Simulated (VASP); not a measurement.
# ZrPdSe3 (Pm-3m) in VASP: notebook, part 2 of 2

VASP 6.6.1.

### Step 3. Single point, PBE

This run uses another cell than the first one, of 22.90 Å³/atom.

Input file INCAR:

```
SYSTEM = ZrPdSe3
ALGO = Normal ; EDIFF = 1E-6
ENCUT = 500 ; GGA = PE
GGA_COMPAT = .False. ; ISIF = 2
ISMEAR = 0 ; LASPH = .True.
LCHARG = .False. ; LREAL = .False.
LWAVE = .False. ; NBANDS = 28
NELM = 120 ; PREC = Accurate
SIGMA = 0.1
```

Input file KPOINTS:

```
k-points
0
Gamma
  4 4 4
  0 0 0
```

Input file POSCAR:

```
ZrPdSe3
1.0
    4.8560114047      0.0000000000      0.0000000000
    0.0000000000      4.8560114047      0.0000000000
    0.0000000000      0.0000000000      4.8560114047
Zr Pd Se
1 1 3
Direct
    0.0000000000      0.0000000000      0.0000000000
    0.5000000000      0.5000000000      0.5000000000
    0.0000000000      0.5000000000      0.5000000000
    0.5000000000      0.5000000000      0.0000000000
    0.5000000000      0.0000000000      0.5000000000
```

Potentials or basis: VASP PAW PBE potentials, release 64 (Zr_sv, Pd, Se).

Started as:

```bash
$ cat potpaw_PBE.64/Zr_sv/POTCAR potpaw_PBE.64/Pd/POTCAR potpaw_PBE.64/Se/POTCAR > POTCAR
$ mpirun -np 1 vasp_std > vasp.out
```

OUTCAR:

```text
SYSTEM = ZrPdSe3
   EDIFF = 1E-6
   ENCUT = 500
   GGA = PE
   ISIF = 2
   ISMEAR = 0
   LASPH = .True.
   LREAL = .False.
   NELM = 120
   PREC = Accurate

 ion  position               nearest neighbor table
   1  0.000  0.000  0.000-
   2  0.500  0.500  0.500-   3 2.43   4 2.43   5 2.43   4 2.43   5 2.43   3 2.43
   3  0.000  0.500  0.500-   2 2.43   2 2.43
   4  0.500  0.500  0.000-   2 2.43   2 2.43
   5  0.500  0.000  0.500-   2 2.43   2 2.43

  LATTYP: Found a simple cubic cell.
 ALAT       =     4.8560114047

  Lattice vectors:

 A1 = (   4.8560114047,   0.0000000000,   0.0000000000)
 A2 = (   0.0000000000,   4.8560114047,   0.0000000000)
 A3 = (   0.0000000000,   0.0000000000,   4.8560114047)

Analysis of symmetry for initial positions (statically):
=====================================================================
 Subroutine PRICEL returns:
 Original cell was already a primitive cell.

 Routine SETGRP: Setting up the symmetry group for a
 simple cubic supercell.

 Subroutine GETGRP returns: Found 48 space group operations
 (whereof 48 operations were pure point group operations)
 out of a pool of 48 trial point group operations.

The static configuration has the point symmetry O_h .

Analysis of symmetry for dynamics (positions and initial velocities):
=====================================================================
 Subroutine PRICEL returns:
 Original cell was already a primitive cell.

 Routine SETGRP: Setting up the symmetry group for a
 simple cubic supercell.

 Subroutine GETGRP returns: Found 48 space group operations
 (whereof 48 operations were pure point group operations)
 out of a pool of 48 trial point group operations.

The dynamic configuration has the point symmetry O_h .

 Subroutine INISYM returns: Found 48 space group operations
[... 105 lines left out ...]
   IALGO  =     38    algorithm
   IMIX   =      4    mixing-type and parameters
     AMIX     =   0.40;   BMIX     =  1.00
     AMIX_MAG =   1.60;   BMIX_MAG =  1.00
  volume/ion in A,a.u.               =      22.90       154.55
  Fermi-wavevector in a.u.,A,eV,Ry     =   1.152962  2.178783 18.086527  1.329322
  Thomas-Fermi vector in A             =   2.289610
   LORBIT       =      0    0 simple, 1 ext, 2 COOP (PROOUT), +10 PAW based schemes
   GGA     = PE    functional components
   LHFCALC =     F    Hartree Fock is set to
   AEXX    =    0.0000 exact exchange contribution
   IVDW    =     0    specifies the selected vdW correction
   LEPSILON=     F    determine dielectric tensor
   LRPA    =     F    only Hartree local field effects (RPA)
 non-spin polarized calculation
 Gauss-broadening in eV      SIGMA  =   0.10
  energy-cutoff  :      500.00
  volume of cell :      114.51
 maximum number of plane-waves:      2945
 NGX is ok and might be reduce to    36
   NGX = 17   NGY = 17   NGZ = 17

 number of electron      39.9999998 magnetization

 Free energy of the ion-electron system (eV)
  ---------------------------------------------------
  ext. energy  EPLUGINS =         0.00000000
  ---------------------------------------------------
  free energy    TOTEN  =       -24.16325752 eV

  energy without entropy =      -24.13371470  energy(sigma->0) =      -24.14848611

 E-fermi :   6.1225     XC(G=0): -10.2184

 val. band max:        6.0997001060   @ k =   0.5000   0.5000   0.5000
 cond. band min:       6.1831359101   @ k =   0.2500   0.2500   0.0000
 fundamental gap:      0.0834358041
 Fermi energy:         6.1224681027

 k-point     1 :       0.0000    0.0000    0.0000
  band No.  band energies     occupation
      1     -45.0480      2.00000
      2     -22.9423      2.00000
      3     -22.9423      2.00000
      4     -22.9423      2.00000
      5      -8.5259      2.00000
      6      -6.7866      2.00000
[... 299 lines left out ...]
     27       9.7052      0.00000
     28      12.3595      0.00000

------------------------ aborting loop because EDIFF is reached ----------------------------------------

  FORCE on cell =-STRESS in cart. coord.  units (eV):
  Direction    XX          YY          ZZ          XY          YZ          ZX
  --------------------------------------------------------------------------------------
  -------------------------------------------------------------------------------------
  Total       -0.0578636     -0.0578636     -0.0578636     -0.0000000      0.0000000      0.0000000
  in kB       -0.8096127     -0.8096127     -0.8096127     -0.0000000      0.0000000      0.0000000
  external PRESSURE =      -0.8096127 kB  Pullay stress =       0.0000000 kB

 VOLUME and BASIS-vectors are now :
 -----------------------------------------------------------------------------
  energy-cutoff  :      500.00
  volume of cell :      114.51
      direct lattice vectors                 reciprocal lattice vectors
     4.856011405  0.000000000  0.000000000     0.205930324  0.000000000  0.000000000
     0.000000000  4.856011405  0.000000000     0.000000000  0.205930324  0.000000000
     0.000000000  0.000000000  4.856011405     0.000000000  0.000000000  0.205930324

 POSITION                                       TOTAL-FORCE (eV/Angst)
 -----------------------------------------------------------------------------------
      0.00000      0.00000      0.00000         0.000000      0.000000      0.000000
      2.42801      2.42801      2.42801         0.000000      0.000000      0.000000
      0.00000      2.42801      2.42801         0.000000      0.000000      0.000000
      2.42801      2.42801      0.00000         0.000000      0.000000      0.000000
      2.42801      0.00000      2.42801         0.000000      0.000000      0.000000
 -----------------------------------------------------------------------------------
    total drift:                                0.000000      0.000000      0.000000

  FREE ENERGIE OF THE ION-ELECTRON SYSTEM (eV)
  ---------------------------------------------------
  free  energy   TOTEN  =       -24.1632575220 eV

  energy  without entropy=      -24.1337146975  energy(sigma->0) =      -24.14848611
```

stdout:

```text
POSCAR found type information on POSCAR ZrPdSe
 POSCAR found :  3 types and       5 ions
 scaLAPACK will be used
 LDA part: xc-table for (Slater+PW92), standard interpolation
 POSCAR, INCAR and KPOINTS ok, starting setup
 FFT: planning ... GRIDC
 FFT: planning ... GRID_SOFT
 FFT: planning ... GRID
 WAVECAR not read
 entering main loop
```

It took 29 s on 1 thread of AMD EPYC 7R13 (Zen 3), shared host; peak memory 0.19 GiB.

Results:

```
Free energy            : -24.1633 eV
Pressure               : -0.1 GPa
Band gap on the k mesh : zero (bands 20 and 21 overlap by 1.10 eV)
```

### Step 4. Relaxation of cell and atoms, PBE

Input file INCAR:

```
SYSTEM = ZrPdSe3
ALGO = Normal ; EDIFF = 1E-7
EDIFFG = -0.04 ; ENCUT = 500
GGA = PE ; GGA_COMPAT = .FALSE.
IBRION = 2 ; ISIF = 3
ISMEAR = 0 ; LASPH = .TRUE.
LCHARG = .FALSE. ; LREAL = .FALSE.
LWAVE = .FALSE. ; NELM = 120
NELMIN = 4 ; NSW = 90
PREC = Accurate ; SIGMA = 0.1
```

Input file KPOINTS:

```
k-points
0
G
  4 4 4
  0 0 0
```

Edit POSCAR of step 3 so:

```diff
@@ -2,5 +2,5 @@
 1.0
-    4.8560114047      0.0000000000      0.0000000000
-    0.0000000000      4.8560114047      0.0000000000
-    0.0000000000      0.0000000000      4.8560114047
+    4.7163625000      0.0000000000      0.0000000000
+    0.0000000000      4.7163625000      0.0000000000
+    0.0000000000      0.0000000000      4.7163625000
 Zr Pd Se
```

Potentials or basis: VASP PAW PBE potentials, release 64 (Zr_sv, Pd, Se).

Started as:

```bash
$ cat potpaw_PBE.64/Zr_sv/POTCAR potpaw_PBE.64/Pd/POTCAR potpaw_PBE.64/Se/POTCAR > POTCAR
$ mpirun -np 1 vasp_std > vasp.out
```

OUTCAR:

```text
SYSTEM = ZrPdSe3
   EDIFF = 1E-7
   EDIFFG = -0.04
   ENCUT = 500
   GGA = PE
   IBRION = 2
   ISIF = 3
   ISMEAR = 0
   LASPH = .TRUE.
   LREAL = .FALSE.
   NELM = 120
   NELMIN = 4
   NSW = 90
   PREC = Accurate

 ion  position               nearest neighbor table
   1  0.000  0.000  0.000-   3 3.33   4 3.33   5 3.33   3 3.33   5 3.33   3 3.33   4 3.33   3 3.33
                             4 3.33   5 3.33   5 3.33   4 3.33
   2  0.500  0.500  0.500-   3 2.36   4 2.36   5 2.36   4 2.36   5 2.36   3 2.36
   3  0.000  0.500  0.500-   2 2.36   2 2.36   1 3.33   1 3.33   1 3.33   1 3.33
   4  0.500  0.500  0.000-   2 2.36   2 2.36   1 3.33   1 3.33   1 3.33   1 3.33
   5  0.500  0.000  0.500-   2 2.36   2 2.36   1 3.33   1 3.33   1 3.33   1 3.33

  LATTYP: Found a simple cubic cell.
 ALAT       =     4.7163625000

  Lattice vectors:

 A1 = (   4.7163625000,   0.0000000000,   0.0000000000)
 A2 = (   0.0000000000,   4.7163625000,   0.0000000000)
[... 213 lines left out ...]
 cond. band min:       5.2490799378   @ k =   0.2500   0.0000   0.0000
 fundamental gap:      0.0544546883
 Fermi energy:         5.2259410865

 k-point     1 :       0.0000    0.0000    0.0000
  band No.  band energies     occupation
      1     -46.0480      2.00000
      2     -23.9344      2.00000
      3     -23.9344      2.00000
      4     -23.9344      2.00000
      5      -8.8926      2.00000
      6      -7.3843      2.00000
[... 297 lines left out ...]
--------------------------------------- Ionic step        3  -------------------------------------------

 number of electron      39.9999998 magnetization

 Free energy of the ion-electron system (eV)
  ---------------------------------------------------
  ext. energy  EPLUGINS =         0.00000000
  ---------------------------------------------------
  free energy    TOTEN  =       -24.15728962 eV

  energy without entropy =      -24.12755667  energy(sigma->0) =      -24.14242314

 E-fermi :   6.1275     XC(G=0): -10.2184

 val. band max:        6.0954178641   @ k =   0.5000   0.5000   0.5000
 cond. band min:       6.1762972059   @ k =   0.2500   0.2500   0.0000
 fundamental gap:      0.0808793418
 Fermi energy:         6.1275026909

 k-point     1 :       0.0000    0.0000    0.0000
  band No.  band energies     occupation
      1     -45.0598      2.00000
      2     -22.9531      2.00000
      3     -22.9531      2.00000
      4     -22.9531      2.00000
      5      -8.5265      2.00000
      6      -6.7875      2.00000
[... 291 lines left out ...]
  FREE ENERGIE OF THE ION-ELECTRON SYSTEM (eV)
  ---------------------------------------------------
  free  energy   TOTEN  =       -24.1572896181 eV

  energy  without entropy=      -24.1275566680  energy(sigma->0) =      -24.14242314

 reached required accuracy - stopping structural energy minimisation
```

Wall time 82 s (1 thread of AMD EPYC 7R13 (Zen 3), shared host); peak memory 0.19 GiB.

Results:

| Item | Value |
| --- | --- |
| Free energy | -24.1573 eV |
| Relaxed volume | 22.91 Å³/atom |
| Relaxed cell | a = 4.856 Å, b = 4.856 Å, c = 4.856 Å, α = 90.00°, β = 90.00°, γ = 90.00° |
| Space group after relaxing (to 0.1 Å) | Pm-3m (No. 221) |
| Energy gained by relaxing | 49.4 meV/atom |
| Ionic steps | 3 |
| Pressure after relaxing | -0.1 GPa |

Step by step:
| step | energy change (eV) | largest force (eV/Å) | pressure (GPa) | volume (Å³) |
| --- | --- | --- | --- | --- |
| 1 | 0.0000 | 0.0000 | 9.04 | 104.91 |
| 2 | -0.0678 | 0.0000 | -5.60 | 123.93 |
| 3 | -0.2470 | 0.0000 | -0.07 | 114.53 |

Final structure:
```
CELL_PARAMETERS angstrom
4.85626 0.00000 0.00000
0.00000 4.85626 0.00000
0.00000 0.00000 4.85626
ATOMIC_POSITIONS crystal
Zr 0.00000 0.00000 0.00000
Pd 0.50000 0.50000 0.50000
Se 0.00000 0.50000 0.50000
Se 0.50000 0.50000 0.00000
Se 0.50000 0.00000 0.50000
```

Levels at points of the mesh, in eV from the Fermi level:
```csv
k point,band 17,band 18,band 19,band 20,band 21,band 22,band 23,band 24
"(0.00, 0.00, 0.00)",-1.74,-1.74,-0.83,-0.83,-0.83,-0.37,-0.37,-0.18
"(0.50, 0.00, 0.00)",-1.51,-1.51,-1.18,-1.18,-0.44,-0.08,0.21,1.41
"(0.50, 0.50, 0.00)",-1.82,-1.72,-1.72,-0.74,0.25,0.31,1.37,1.69
"(0.50, 0.50, 0.50)",-0.04,-0.04,-0.04,-0.03,0.16,0.16,0.16,0.40
```

Caveat: the highest band isn't always empty, so the run may have too few bands.

### Step 5. Overview

| task | cell | gap on the mesh (eV) | pressure (GPa) |
| --- | --- | --- | --- |
| single point | a = 4.716 Å, 5 atoms | none | 9.0 |
| single point | a = 4.856 Å, 5 atoms | none | -0.1 |
| relaxation of cell and atoms | relaxed from a = 4.716 Å, 5 atoms | - | -0.1 |

Alike in all rows: level PBE; potentials or basis VASP PAW PBE potentials, release 64 (Zr_sv, Pd, Se); no spin polarisation; k mesh 4 × 4 × 4; cutoff (eV) 500; smearing gaussian 0.1 eV.

Caveats: the cell stands under pressure (at least some runs); the highest band isn't always empty, so the run may have too few bands (at least some runs).

Total energies depend on the potentials used, so only differences within one code and one set of settings carry meaning.

The «fundamental gap» in VASP's log is the distance between the sampled levels on either side of the Fermi energy, which even a metal has on a finite mesh.

Follow-up:

The output of one of the VASP runs behind these results (ZrPdSe3, PBE, 4×4×4 mesh) holds a warning:

```
Your highest band is occupied at some k-points! Unless you are
performing a calculation for an insulator or semiconductor, without
unoccupied bands, you have included TOO FEW BANDS!! Please increase
the parameter NBANDS in file INCAR to ensure that the highest band
is unoccupied at all k-points. It is always recommended to include
a few unoccupied bands to accelerate the convergence of
molecular-dynamics runs (even for insulators or semiconductors),
since the presence of unoccupied bands improves wavefunction
prediction and helps to suppress 'band-crossings'.
```

With 24 bands the highest one wasn't always empty. A run without an empty band can't tell whether further states should be occupied, and if they should, its results are off.

So the calculation was run again with this line in the INCAR, and nothing else changed:

```
NBANDS = 34
```

The warning no longer appears.

|  | first run | second run |
| --- | --- | --- |
| energy per atom, σ → 0 (eV) | -4.8285 | -4.8295 |
| relaxed volume per atom (Å³) | 22.91 | 22.90 |
| relaxed length of the first cell vector (Å) | 4.856 | 4.856 |

Here the values hardly move, which could only be known by checking.

Both runs used VASP 6.6.1, the later one in a build with local bug fixes. The second took 97 s on one core of an Intel Xeon Platinum 8375C, on a shared host.
